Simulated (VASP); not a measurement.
Runs of VASP 6.6.1 on IrPt3. The structure is cubic, space group Pm-3m (No. 221). The conventional cell has a = 4.769 Å, b = 4.769 Å, c = 4.769 Å, α = 90.00°, β = 90.00°, γ = 90.00°. Around Ir (site symmetry m-3m) lie 6 Pt at 2.38 Å. Pt (site symmetry 4/mmm) has 2 Ir at 2.38 Å as nearest neighbours. The cell was built by a generator and needn't be a form met in nature.

```tsv
task	cell	k mesh	cutoff (eV)	gap on the mesh (eV)	pressure (GPa)	relaxed volume (Å³/atom)
single point	Pm-3m, 27.11 Å³/atom	5 × 5 × 5	520	none	(a)	-
relaxation of cell and atoms	relaxed	6 × 6 × 6	600	none	0.0	14.84
single point	Fm-3m, 14.78 Å³/atom	6 × 6 × 6	520	none	1.1	-
relaxation of cell and atoms	relaxed	5 × 5 × 5	600	none	0.0	27.19
```

Alike in all rows: level LDA; potentials or basis VASP PAW LDA potentials, release 64 (Ir, Pt); no spin polarisation; smearing fermi-dirac 0.1 eV.

Question: Fill in the values left out.

Answer: (a) 0.3.

A k mesh can miss the band edges, and the runs leave out spin-orbit coupling on Ir, Pt.

A gap of «none» marks a metal or a gap under the smearing width.

Wall times with 4 atoms in the input: LDA single point (2 runs), 13 to 19 s each; LDA cell relaxation (2 runs), 29 to 36 s each. They ran on one MPI rank of Intel Xeon 6975P-C (Granite Rapids). Launch command: `mpirun -np 1 vasp_std > vasp.out`. This isn't a like-for-like benchmark. The hosts were shared, so the times are rough.

Checking the settings:

There is a warning in the output of one of the VASP runs behind these results (IrPt3, LDA, 5×5×5 mesh):

```
Your highest band is occupied at some k-points! Unless you are
performing a calculation for an insulator or semiconductor, without
unoccupied bands, you have included TOO FEW BANDS!! Please increase
the parameter NBANDS in file INCAR to ensure that the highest band
is unoccupied at all k-points. It is always recommended to include
a few unoccupied bands to accelerate the convergence of
molecular-dynamics runs (even for insulators or semiconductors),
since the presence of unoccupied bands improves wavefunction
prediction and helps to suppress 'band-crossings'.
```

With 23 bands the highest one wasn't always empty. A run without an empty band can't tell whether further states should be occupied, and if they should, its results are off.

So the calculation was run again with this line in the INCAR, all else as before:

```
NBANDS = 33
```

The warning no longer appears.

|  | first run | second run |
| --- | --- | --- |
| relaxed volume per atom (Å³) | 27.19 | 27.20 |

Here the values hardly move, which could only be known by checking.

Both runs used VASP 6.6.1, the later one in a build with local bug fixes. The second took 52 s on one core of an Intel Xeon 6975P-C, on a shared host.
